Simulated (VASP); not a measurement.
## InSe: structure and properties in VASP

Wanted: the relaxed cell of InSe and its properties. The steps: relaxing cell and atoms (AM05), second relaxation, single point with fields (AM05), band structure (AM05), density of states (AM05), zone-centre phonons (AM05), optical spectrum (AM05), core levels (AM05), bands along the symmetry lines (AM05 + SOC), bands along the symmetry lines (HSE06), bands along the symmetry lines (TB-mBJ) and relaxing the atoms (AM05), changed input. The start is a computed cell from the Materials Project.

Program: VASP 6.6.1. Level of theory: AM05; plane waves and PAW (In_d, Se), in the first sound run; inputs show where later runs differ. Results are calculated unless marked as measured.

Report form: the programs' logs are mostly left out.

## 1. The structure

Before any relaxation, the start is as follows. Symmetry: P-6m2, No. 187, hexagonal system. The conventional cell has a = 4.047 Å, b = 4.047 Å, c = 18.052 Å, α = 90.00°, β = 90.00°, γ = 120.00°. Nearest to In lie 3 Se at 2.65 Å and 1 In at 2.79 Å. Se has 3 In at 2.65 Å nearest. Se has 3 In at 2.65 Å nearest. Farther neighbours and most contacts between anions are not listed.

Structure file:

```cif
data_structure
_symmetry_space_group_name_H-M 'P 1'
_symmetry_Int_Tables_number 1
_cell_length_a 4.0473
_cell_length_b 4.0473
_cell_length_c 18.0521
_cell_angle_alpha 90.000
_cell_angle_beta 90.000
_cell_angle_gamma 120.000
_cell_volume 256.09
loop_
_atom_site_label
_atom_site_type_symbol
_atom_site_fract_x
_atom_site_fract_y
_atom_site_fract_z
_atom_site_occupancy
In1 In 0.00000 0.00000 0.57739 1
In2 In 0.00000 0.00000 0.42261 1
In3 In 0.33333 0.66667 0.92261 1
In4 In 0.33333 0.66667 0.07739 1
Se5 Se 0.66667 0.33333 0.85300 1
Se6 Se 0.66667 0.33333 0.14700 1
Se7 Se 0.33333 0.66667 0.64702 1
Se8 Se 0.33333 0.66667 0.35298 1
```

## 2. Relaxing cell and atoms (AM05)

The start need not lie at this functional's minimum. ISIF = 3 frees volume, shape and positions, and EDIFFG sets the threshold on forces and stress at which the search stops. AM05 is built from the electron gas and the surface model, and does well on lattice constants.

INCAR

```
SYSTEM = InSe
PREC = Accurate
ENCUT = 400
EDIFF = 1E-06
NELM = 100
ISMEAR = 0
SIGMA = 0.05
LREAL = .FALSE.
ALGO = Normal
GGA = AM
NBANDS = 47
LORBIT = 11
LWAVE = .FALSE.
LCHARG = .FALSE.
KPAR = 4
IBRION = 2
NSW = 60
ISIF = 3
EDIFFG = -0.01
```

POSCAR

```
InSe
1.0
    4.0473293151      0.0000000000      0.0000000000
   -2.0236646576      3.5050900044      0.0000000000
    0.0000000000      0.0000000000     18.0520649100
In Se
4 4
Direct
    0.0000000000      0.0000000000      0.5773936800
    0.0000000000      0.0000000000      0.4226063200
    0.3333333300      0.6666666700      0.9226095100
    0.3333333300      0.6666666700      0.0773904900
    0.6666666700      0.3333333300      0.8530000700
    0.6666666700      0.3333333300      0.1469999300
    0.3333333300      0.6666666700      0.6470157200
    0.3333333300      0.6666666700      0.3529842800
```

KPOINTS

```
Automatic mesh
0
Gamma
6 6 2
0 0 0
```

The projector-augmented-wave data sets are In_d and Se (PBE family, release 64).

Started as:

```console
> mpirun -np 4 vasp_std
```

Elapsed: 4.8 min, on 4 MPI ranks of Intel Xeon 6975P-C (Granite Rapids), shared host; peak memory 1.4 GiB.

The gap is read at the computed k points alone, so it is an upper bound if they miss the band edges. The bonds form layers, held to each other by dispersion, which AM05 lacks, so the spacing between them is unreliable. The PAW data sets were made with PBE, which is usual practice but a small mismatch for other functionals. The run keeps the 12 symmetry operations of its start, so it cannot find a distortion of lower symmetry.

Step by step:

| step | energy less that of the first step (eV) | largest force (eV/Å) | pressure (GPa) | volume (Å³) |
| --- | --- | --- | --- | --- |
| 1 | 0.0000 | 0.0508 | -0.29 | 256.09 |
| 2 | -0.0026 | 0.0665 | 0.08 | 253.92 |
| 3 | -0.0026 | 0.0674 | 0.07 | 253.96 |
| 4 | -0.0037 | 0.0148 | 0.04 | 253.81 |
| 5 | -0.0039 | 0.0133 | 0.01 | 253.73 |
| 6 | -0.0041 | 0.0154 | 0.03 | 253.81 |
| 7 | -0.0041 | 0.0164 | 0.02 | 253.84 |
| 8 | -0.0042 | 0.0213 | -0.01 | 254.06 |
| 9 | -0.0044 | 0.0317 | -0.06 | 254.56 |
| 10 | -0.0044 | 0.0527 | -0.15 | 255.55 |
| 11 | -0.0044 | 0.0409 | -0.11 | 254.99 |
| 12 | -0.0044 | 0.0409 | -0.11 | 255.02 |
| 13 | -0.0045 | 0.0404 | -0.09 | 255.08 |
| 14 | -0.0047 | 0.0396 | -0.09 | 255.22 |
| 15 | -0.0050 | 0.0381 | -0.09 | 255.49 |
| 16 | -0.0055 | 0.0351 | -0.07 | 256.03 |
| 17 | -0.0065 | 0.0297 | -0.05 | 257.10 |
| 18 | -0.0080 | 0.0166 | 0.00 | 259.25 |
| 19 | -0.0089 | 0.0209 | 0.13 | 263.53 |
| 20 | -0.0091 | 0.0084 | 0.05 | 264.96 |
| 21 | -0.0091 | 0.0149 | 0.02 | 265.60 |
| 22 | -0.0091 | 0.0086 | 0.01 | 265.64 |

| conventional cell, symmetrised | before | after | change |
| --- | --- | --- | --- |
| a (Å) | 4.047 | 4.021 | -0.6 % |
| b (Å) | 4.047 | 4.021 | -0.6 % |
| c (Å) | 18.052 | 18.968 | +5.1 % |
| volume (Å³/atom) | 32.01 | 33.20 | +3.7 % |

The atoms that moved most (Å, as changes of fractional coordinates times the final cell):

| atom | dx | dy | dz | length |
| --- | --- | --- | --- | --- |
| Se8 | 0.000 | 0.000 | 0.128 | 0.128 |
| Se7 | 0.000 | 0.000 | -0.128 | 0.128 |
| Se5 | 0.000 | 0.000 | 0.126 | 0.126 |
| Se6 | 0.000 | 0.000 | -0.126 | 0.126 |
| In1 | 0.000 | 0.000 | -0.078 | 0.078 |
| In2 | 0.000 | 0.000 | 0.078 | 0.078 |
| In3 | 0.000 | 0.000 | 0.078 | 0.078 |
| In4 | 0.000 | 0.000 | -0.078 | 0.078 |

Final coordinates:

```xyz
8
Lattice="4.0213 0.0000 0.0000 -2.0107 3.4826 0.0000 0.0000 0.0000 18.9680" Properties=species:S:1:pos:R:3 pbc="T T T"
In    0.0000    0.0000   10.8735
In    0.0000    0.0000    8.0945
In    0.0000    2.3217   17.5777
In    0.0000    2.3217    1.3902
Se    2.0107    1.1609   16.3061
Se    2.0107    1.1609    2.6619
Se    0.0000    2.3217   12.1443
Se    0.0000    2.3217    6.8237
```

This step gave:

```
electrons                       : 76
bands                           : 47
irreducible k-points            : 14
symmetry operations             : 12
free energy (TOTEN)             : -29.20 eV
Fermi energy                    : 2.691 eV
pressure                        : 0.005300 GPa
metallic                        : no
valence top at k                : 0, 0, 0
conduction bottom at k          : 0, 0, 0
least direct gap at k           : 0, 0, 0
SCF cycles over all ionic steps : 154
gap on the k-mesh               : 1.072 eV
least direct gap on the k-mesh  : 1.072 eV
```

It ends with a largest force of 0.009 eV/Å and a pressure of 0.01 GPa.

## 3. Second relaxation

The basis stayed that of the start cell while the cell moved. A rerun from the cell reached resets it; the error of the finite cutoff stays. The mesh changes with the cell too.

INCAR is that of step 2.

POSCAR

```
InSe
1.0
    4.0213270821      0.0000000000      0.0000000000
   -2.0106635411      3.4825714100      0.0000000000
    0.0000000000      0.0000000000     18.9679555320
In Se
4 4
Direct
    0.0000000000      0.0000000000      0.5732554030
    0.0000000000      0.0000000000      0.4267445970
    0.3333333300      0.6666666700      0.9267071333
    0.3333333300      0.6666666700      0.0732928667
    0.6666666700      0.3333333300      0.8596646465
    0.6666666700      0.3333333300      0.1403353535
    0.3333333300      0.6666666700      0.6402529059
    0.3333333300      0.6666666700      0.3597470941
```

KPOINTS

```
Automatic mesh
0
Gamma
7 7 2
0 0 0
```

Started as:

```console
> mpirun -np 4 vasp_std
```

It took 43 s on 4 MPI ranks; peak memory 1.4 GiB.

Little changed from the start: no atom moved by 0.005 Å and no cell edge by 0.1 %.

Numbers from this step:

- irreducible k-points: 16
- free energy (TOTEN): -29.22 eV
- Fermi energy: 2.722 eV
- pressure: -0.007690 GPa
- SCF cycles over all ionic steps: 22

It ends with a largest force of 0.010 eV/Å and a pressure of -0.01 GPa. The volume moved by only 0.08 %, so the volume is settled.

## 4. Single point with fields (AM05)

The relaxed cell gets a fresh self-consistent run, on a basis set for its own volume, to fix the density and to check the remaining stress.

Edit INCAR of step 3 so:

```diff
@@ -13,7 +13,5 @@
 LWAVE = .FALSE.
-LCHARG = .FALSE.
-KPAR = 4
-IBRION = 2
-NSW = 60
-ISIF = 3
-EDIFFG = -0.01
+LCHARG = .TRUE.
+ISIF = 2
+LELF = .TRUE.
+LVHAR = .TRUE.
```

POSCAR

```
InSe
1.0
    4.0216397993      0.0000000000      0.0000000000
   -2.0108198997      3.4828422311      0.0000000000
    0.0000000000      0.0000000000     18.9807636430
In Se
4 4
Direct
    0.0000000000      0.0000000000      0.5732770404
    0.0000000000      0.0000000000      0.4267229596
    0.3333333300      0.6666666700      0.9266888843
    0.3333333300      0.6666666700      0.0733111157
    0.6666666700      0.3333333300      0.8596825362
    0.6666666700      0.3333333300      0.1403174638
    0.3333333300      0.6666666700      0.6402509631
    0.3333333300      0.6666666700      0.3597490369
```

KPOINTS is that of step 3.

Started as:

```console
> mpirun -np 4 vasp_std
```

It took 23 s on 4 MPI ranks; peak memory 0.74 GiB.

This step gave:

| Item | Value |
| --- | --- |
| SCF cycles | 16 |
| bands | 48 |
| Fermi energy | 2.663 eV |
| pressure | 0.002074 GPa |

Valence electrons inside each PAW sphere by angular momentum. Sphere charges, by row:

| atom | s (e) | p (e) | d (e) | tot (e) |
| --- | --- | --- | --- | --- |
| In1 | 0.859 | 0.672 | 9.886 | 11.42 |
| In2 | 0.859 | 0.672 | 9.886 | 11.42 |
| In3 | 0.859 | 0.671 | 9.886 | 11.41 |
| In4 | 0.859 | 0.671 | 9.886 | 11.41 |
| Se5 | 1.47 | 2.336 | 0.022 | 3.827 |
| Se6 | 1.47 | 2.336 | 0.022 | 3.827 |
| Se7 | 1.47 | 2.336 | 0.022 | 3.828 |
| Se8 | 1.47 | 2.336 | 0.022 | 3.828 |

Valence density in the ac plane at fractional y = 0.667, with atoms of In and Se within 0.2 Å of it. It is the smooth field of the valence electrons, not physical close to the nuclei.

Ten steps, logarithmic in the rise over the least value, from '0' (0.01 × 1e0 e/Å³) to '9' (9.08 × 1e0 e/Å³), each cell a mean:
```
12345543210000
23689986321111
23467764322222
21111111122222
00000000001111
00000000000000
00011110000000
12344443210000
23442244321111
23444444322222
11111111112222
10000000011111
10000000011111
22222222222222
23444444322222
23443344321111
11334433110000
00000000000000
00000000000000
10000000011111
22222222222222
23578875322222
23689986321111
11234432110000
```
Columns run along a (4.0 Å), rows up along c (19.0 Å). Atoms in or near the plane, at fractional coordinates: In at (0.33, 0.93), In at (0.33, 0.07), Se at (0.33, 0.64), Se at (0.33, 0.36).

ELF in the ac plane at fractional y = 0.667, with atoms of In and Se within 0.2 Å of it. It is the smooth field of the valence electrons, not physical close to the nuclei.

Values, 24 rows by 14 columns, each cell a mean:
```
0.29 0.36 0.39 0.37 0.34 0.34 0.37 0.39 0.36 0.29 0.13 0.06 0.06 0.13
0.23 0.29 0.24 0.08 0.03 0.03 0.08 0.24 0.29 0.23 0.25 0.25 0.25 0.25
0.42 0.29 0.26 0.22 0.17 0.17 0.22 0.26 0.29 0.42 0.58 0.62 0.62 0.58
0.56 0.38 0.20 0.15 0.14 0.14 0.15 0.20 0.38 0.56 0.69 0.73 0.73 0.69
0.36 0.19 0.07 0.03 0.02 0.02 0.03 0.07 0.19 0.36 0.53 0.60 0.60 0.53
0.04 0.02 0.01 0.02 0.03 0.03 0.02 0.01 0.02 0.04 0.08 0.12 0.12 0.08
0.14 0.30 0.49 0.60 0.67 0.67 0.60 0.49 0.30 0.14 0.03 0.01 0.01 0.03
0.55 0.76 0.87 0.90 0.90 0.90 0.90 0.87 0.76 0.55 0.18 0.05 0.05 0.18
0.66 0.81 0.84 0.76 0.58 0.58 0.76 0.84 0.81 0.66 0.31 0.14 0.14 0.31
0.44 0.64 0.76 0.77 0.74 0.74 0.77 0.76 0.64 0.44 0.24 0.20 0.20 0.24
0.23 0.26 0.32 0.36 0.39 0.39 0.36 0.32 0.26 0.23 0.24 0.26 0.26 0.24
0.26 0.15 0.07 0.04 0.04 0.04 0.04 0.07 0.15 0.26 0.37 0.41 0.41 0.37
0.25 0.16 0.09 0.08 0.07 0.07 0.08 0.09 0.16 0.25 0.33 0.36 0.36 0.33
0.25 0.34 0.44 0.50 0.53 0.53 0.50 0.44 0.34 0.25 0.22 0.24 0.24 0.22
0.52 0.72 0.80 0.78 0.69 0.69 0.78 0.81 0.72 0.52 0.27 0.19 0.19 0.27
0.66 0.81 0.85 0.80 0.66 0.66 0.80 0.85 0.81 0.66 0.29 0.11 0.11 0.29
0.47 0.70 0.84 0.89 0.91 0.91 0.89 0.84 0.70 0.47 0.14 0.03 0.03 0.14
0.06 0.16 0.30 0.40 0.47 0.47 0.40 0.30 0.16 0.06 0.01 0.01 0.01 0.01
0.09 0.04 0.01 0.01 0.01 0.01 0.01 0.01 0.04 0.09 0.18 0.23 0.23 0.18
0.44 0.26 0.10 0.05 0.04 0.04 0.05 0.10 0.26 0.44 0.60 0.66 0.66 0.60
0.56 0.39 0.22 0.19 0.19 0.19 0.19 0.22 0.39 0.56 0.69 0.72 0.72 0.69
0.35 0.27 0.26 0.18 0.11 0.11 0.17 0.26 0.27 0.35 0.50 0.54 0.54 0.50
0.23 0.29 0.27 0.14 0.07 0.07 0.14 0.27 0.29 0.23 0.20 0.18 0.18 0.20
0.32 0.42 0.45 0.45 0.43 0.43 0.45 0.45 0.42 0.32 0.13 0.05 0.05 0.12
```
Columns run along a (4.0 Å), rows up along c (19.0 Å). Atoms in or near the plane, at fractional coordinates: In at (0.33, 0.93), In at (0.33, 0.07), Se at (0.33, 0.64), Se at (0.33, 0.36).

Electrostatic potential energy in the ac plane at fractional y = 0.667, with atoms of In and Se within 0.2 Å of it. With pseudopotentials it is smooth inside the atoms' cores, unlike the true potential.

Values in eV, 24 rows by 14 columns, each cell a mean:
```
  1   0  -8 -19 -28 -28 -19  -8  -1   1   3   3   3   3
 -1 -11 -45 -63 -64 -64 -63 -45 -11  -1   2   3   3   2
  0  -3 -19 -35 -45 -45 -35 -19  -3   0   1   1   1   1
  2   2   2   1   0   0   1   2   2   2   0   0   0   1
  4   4   5   5   5   5   5   5   4   4   4   4   4   4
  5   5   5   5   5   5   5   5   5   5   5   5   5   5
  5   5   5   4   4   4   4   5   5   5   5   5   5   5
  3   1  -7 -18 -25 -25 -18  -7   1   3   4   5   5   4
  0  -5 -34 -47 -30 -30 -47 -35  -5   0   2   3   3   2
  0  -1  -8 -20 -27 -27 -20  -8  -1   0  -1  -1  -1  -1
  0   2   3   3   3   3   3   3   2   0  -1  -2  -2  -1
  3   3   4   4   4   4   4   4   3   3   2   2   2   2
  2   3   4   4   4   4   4   4   3   2   1   1   1   1
  0   1   2   1   1   1   1   2   1   0  -1  -2  -2  -1
  0  -2 -16 -31 -35 -35 -31 -17  -2   0   0   0   0   0
  1  -4 -31 -45 -32 -32 -45 -31  -4   1   3   3   3   3
  4   3  -1  -7 -13 -13  -7  -1   3   4   5   5   5   5
  5   5   5   5   5   5   5   5   5   5   5   5   5   5
  5   5   5   5   5   5   5   5   5   5   5   5   5   5
  4   4   4   4   4   4   4   4   4   4   3   3   3   3
  1   1   0  -2  -4  -4  -2   0   1   1   0  -1  -1   0
 -1  -6 -30 -49 -57 -57 -49 -30  -6  -1   1   1   2   1
 -1  -9 -39 -58 -63 -63 -58 -39  -9  -1   2   3   3   2
  2   1  -3  -8 -13 -13  -8  -3   1   2   3   4   4   3
```
Columns run along a (4.0 Å; values clipped at the 3rd and 97th percentile), rows up along c (19.0 Å). Atoms in or near the plane, at fractional coordinates: In at (0.33, 0.93), In at (0.33, 0.07), Se at (0.33, 0.64), Se at (0.33, 0.36).

In this run the pressure is 0.00 GPa, small enough to go on.

## 5. Band structure (AM05)

Levels along the symmetry lines show where the bands peak and cross; KPOINTS_OPT computes them in the converged potential.

INCAR

```
SYSTEM = InSe
PREC = Accurate
ENCUT = 400
EDIFF = 1E-06
NELM = 100
ISMEAR = 0
SIGMA = 0.05
LREAL = .FALSE.
ALGO = Normal
GGA = AM
NBANDS = 59
LORBIT = 11
LWAVE = .FALSE.
LCHARG = .FALSE.
KPAR = 4
```

POSCAR is that of step 4.

KPOINTS is that of step 4.

KPOINTS_OPT

```
Line mode
12
Line-mode
Reciprocal
  0.00000000   0.00000000   0.00000000 GAMMA
  0.50000000   0.00000000   0.00000000 M

  0.50000000   0.00000000   0.00000000 M
  0.33333333   0.33333333   0.00000000 K

  0.33333333   0.33333333   0.00000000 K
  0.00000000   0.00000000   0.00000000 GAMMA

  0.00000000   0.00000000   0.00000000 GAMMA
  0.00000000   0.00000000   0.50000000 A

  0.00000000   0.00000000   0.50000000 A
  0.50000000   0.00000000   0.50000000 L

  0.50000000   0.00000000   0.50000000 L
  0.33333333   0.33333333   0.50000000 H

  0.33333333   0.33333333   0.50000000 H
  0.00000000   0.00000000   0.50000000 A

  0.50000000   0.00000000   0.50000000 L
  0.50000000   0.00000000   0.00000000 M

  0.33333333   0.33333333   0.00000000 K
  0.33333333   0.33333333   0.50000000 H
```

Started as:

```console
> mpirun -np 4 vasp_std
```

Wall time 2.2 min (4 MPI ranks); peak memory 1.9 GiB.

Spin-orbit coupling is off here; with elements this heavy it splits and shifts levels by tenths of an eV or more.

Numbers from this step:

- SCF cycles: 15
- bands: 59
- Fermi energy: 2.689 eV
- pressure: 0.004943 GPa
- least gap on mesh and path: 1.070 eV
- least direct gap on mesh and path: 1.072 eV
- valence top at k: 0.03030, 0.03030, 0

The electronic bands at the labelled points (eV, zero at the valence-band top; v1 is the highest filled band, c1 the lowest empty one):

| point | v4 | v3 | v2 | v1 | c1 | c2 | c3 | c4 |
| --- | --- | --- | --- | --- | --- | --- | --- | --- |
| Γ | -0.71 | -0.71 | -0.62 | 0.00 | 1.07 | 1.61 | 2.47 | 2.52 |
| 0.55 of the way | -1.33 | -1.30 | -0.49 | -0.31 | 2.38 | 2.42 | 2.53 | 2.62 |
| M | -1.70 | -1.66 | -1.25 | -1.18 | 1.97 | 1.98 | 2.11 | 2.11 |
| 0.45 of the way | -1.73 | -1.60 | -1.23 | -1.20 | 2.40 | 2.42 | 2.48 | 2.58 |
| K | -1.58 | -1.57 | -1.37 | -1.36 | 2.32 | 2.33 | 2.88 | 2.88 |
| 0.45 of the way | -1.87 | -1.75 | -0.52 | -0.42 | 2.80 | 2.86 | 2.94 | 3.05 |
| Γ | -0.71 | -0.71 | -0.62 | 0.00 | 1.07 | 1.61 | 2.47 | 2.52 |
| 0.45 of the way | -0.72 | -0.72 | -0.56 | -0.10 | 1.16 | 1.56 | 2.48 | 2.51 |
| A | -0.72 | -0.72 | -0.35 | -0.34 | 1.37 | 1.38 | 2.49 | 2.50 |
| 0.45 of the way | -1.18 | -1.18 | -0.29 | -0.29 | 2.44 | 2.45 | 2.81 | 2.81 |
| L | -1.68 | -1.68 | -1.21 | -1.20 | 1.91 | 1.96 | 2.11 | 2.19 |
| 0.45 of the way | -1.67 | -1.66 | -1.21 | -1.20 | 2.35 | 2.39 | 2.55 | 2.59 |
| H | -1.61 | -1.58 | -1.37 | -1.34 | 2.32 | 2.33 | 2.87 | 2.90 |
| 0.45 of the way | -1.86 | -1.86 | -0.46 | -0.46 | 2.82 | 2.83 | 3.00 | 3.01 |
| A | -0.72 | -0.72 | -0.35 | -0.34 | 1.37 | 1.38 | 2.49 | 2.50 |
| jump to L | -1.68 | -1.68 | -1.21 | -1.20 | 1.91 | 1.96 | 2.11 | 2.19 |
| 0.45 of the way | -1.69 | -1.67 | -1.23 | -1.18 | 1.91 | 2.01 | 2.07 | 2.18 |
| M | -1.70 | -1.66 | -1.25 | -1.18 | 1.97 | 1.98 | 2.11 | 2.11 |
| jump to K | -1.58 | -1.57 | -1.37 | -1.36 | 2.32 | 2.33 | 2.88 | 2.88 |
| 0.55 of the way | -1.60 | -1.58 | -1.37 | -1.34 | 2.32 | 2.33 | 2.87 | 2.89 |
| H | -1.61 | -1.58 | -1.37 | -1.34 | 2.32 | 2.33 | 2.87 | 2.90 |

Of the projections kept (In, Se), the largest for each band there; the rest of the weight can lie on other orbitals:

| point | v4 | v3 | v2 | v1 | c1 | c2 | c3 | c4 |
| --- | --- | --- | --- | --- | --- | --- | --- | --- |
| Γ | Se 0.87 | Se 0.87 | Se 0.74 | Se 0.77 | Se 0.52 | Se 0.59 | In 0.71 | In 0.70 |
| M | Se 0.79 | Se 0.79 | In 0.50 | Se 0.51 | Se 0.51 | In 0.62 | In 0.60 | Se 0.54 |
| K | Se 0.86 | Se 0.86 | In 0.65 | In 0.64 | In 0.52 | In 0.52 | In 0.61 | In 0.61 |
| Γ | Se 0.87 | Se 0.87 | Se 0.74 | Se 0.77 | Se 0.52 | Se 0.59 | In 0.71 | In 0.70 |
| A | Se 0.87 | Se 0.87 | Se 0.74 | Se 0.74 | Se 0.57 | Se 0.57 | In 0.70 | In 0.70 |
| L | Se 0.79 | Se 0.79 | In 0.50 | Se 0.51 | In 0.58 | In 0.56 | In 0.56 | In 0.54 |

The path finds the gap of the mesh within 0.02 eV, so the mesh comes close to both band edges.

[end of part 1 of 3]

[Lines on the potential files, build, host, timing and source positions are cut from VASP's logs without a mark.]

[Logs are printed without paths, hosts, clocks, repeated set-up lines and the standing remarks that a program may print on its own settings, such as how far it seeks lower states.]

[Hosts, paths, dates, database ids (printed as entryN), source tags and the programs' standing remarks are cut or masked in the printed files.]

[In band tables of VASP the shares of atoms and orbitals are scaled to a sum of 1 inside the atoms' spheres.]
